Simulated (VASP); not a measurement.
Set up this calculation in VASP 6.6.1, as the native input.

| Item | Value |
| --- | --- |
| Task | single point |
| Functional | LDA |
| Potentials or basis | VASP PAW LDA potentials, release 64 (Ce) |
| Cutoff | 500 eV |
| k mesh | 12 × 12 × 12 |
| Occupations | methfessel-paxton, width 1 eV |
| Spin | no spin polarisation |
| Dipole correction | no |
| Further INCAR settings | ALGO = Normal; EDIFF = 1e-06; NBANDS = 12 |

The structure of Ce lies in POSCAR:

```
Ce
1.0
    0.0000000000      2.2649297842      2.2649297842
    2.2649297842      0.0000000000      2.2649297842
    2.2649297842      2.2649297842      0.0000000000
Ce
1
Direct
    0.0000000000      0.0000000000      0.0000000000
```

The input as run:

INCAR

```
SYSTEM = Ce
  PREC = Accurate
  ENCUT = 500
  EDIFF = 1E-6
  ISMEAR = 1
  SIGMA = 1.0
  LREAL = .False.
  LASPH = .True.
  NELM = 200
  ALGO = Normal
  ISIF = 2
  LWAVE = .False.
  LCHARG = .False.
  GGA = CA
  NBANDS = 12
  GGA_COMPAT = .False.
  LMAXMIX = 6
```

KPOINTS

```
Automatic mesh
0
Gamma
  12 12 12
  0 0 0
```

Potentials or basis: VASP PAW LDA potentials, release 64 (Ce).

Command:

```console
$ cat potpaw_LDA.64/Ce/POTCAR > POTCAR
$ mpirun -np 1 vasp_std > vasp.out
```

It gave:

```json
{"Pressure": "-1.1 GPa", "Band gap on the k mesh": "zero (bands 6 and 7 overlap by 0.33 eV)"}
```

Caveat: the highest band isn't always empty, so the run may have too few bands; so wide a smearing shifts energies and pressures; spin-orbit coupling is left out, which moves the levels of the heavy elements; semilocal functionals describe open f shells poorly, which spoils levels, moments and volumes.

Wall time 62 s on 1 thread of Intel Xeon 8259CL (shared host), peak memory 0.12 GiB.

A closer look at the VASP input:

There is a warning in the output of the VASP run above:

```
Your highest band is occupied at some k-points! Unless you are
performing a calculation for an insulator or semiconductor, without
unoccupied bands, you have included TOO FEW BANDS!! Please increase
the parameter NBANDS in file INCAR to ensure that the highest band
is unoccupied at all k-points. It is always recommended to include
a few unoccupied bands to accelerate the convergence of
molecular-dynamics runs (even for insulators or semiconductors),
since the presence of unoccupied bands improves wavefunction
prediction and helps to suppress 'band-crossings'.
```

With 12 bands the highest one wasn't always empty. A run without an empty band can't tell whether further states should be occupied, and if they should, its results are off.

The run was repeated with this line in the INCAR, and nothing else changed:

```
NBANDS = 18
```

The warning no longer appears.

|  | first run | second run |
| --- | --- | --- |
| energy per atom, σ → 0 (eV) | -6.7787 | -6.7849 |
| pressure (GPa) | -1.14 | -1.54 |

With the change the energy per atom falls by 0.0062 eV and the pressure falls by 0.40 GPa. As far as this setting goes, the second run's values are the better ones. The other settings and the input cell are as before, and weren't tested.

Both runs used VASP 6.6.1, the later one in a build with local bug fixes that don't change this comparison. The second took 12 s on one core of an Intel Xeon 6975P-C, on a shared host.
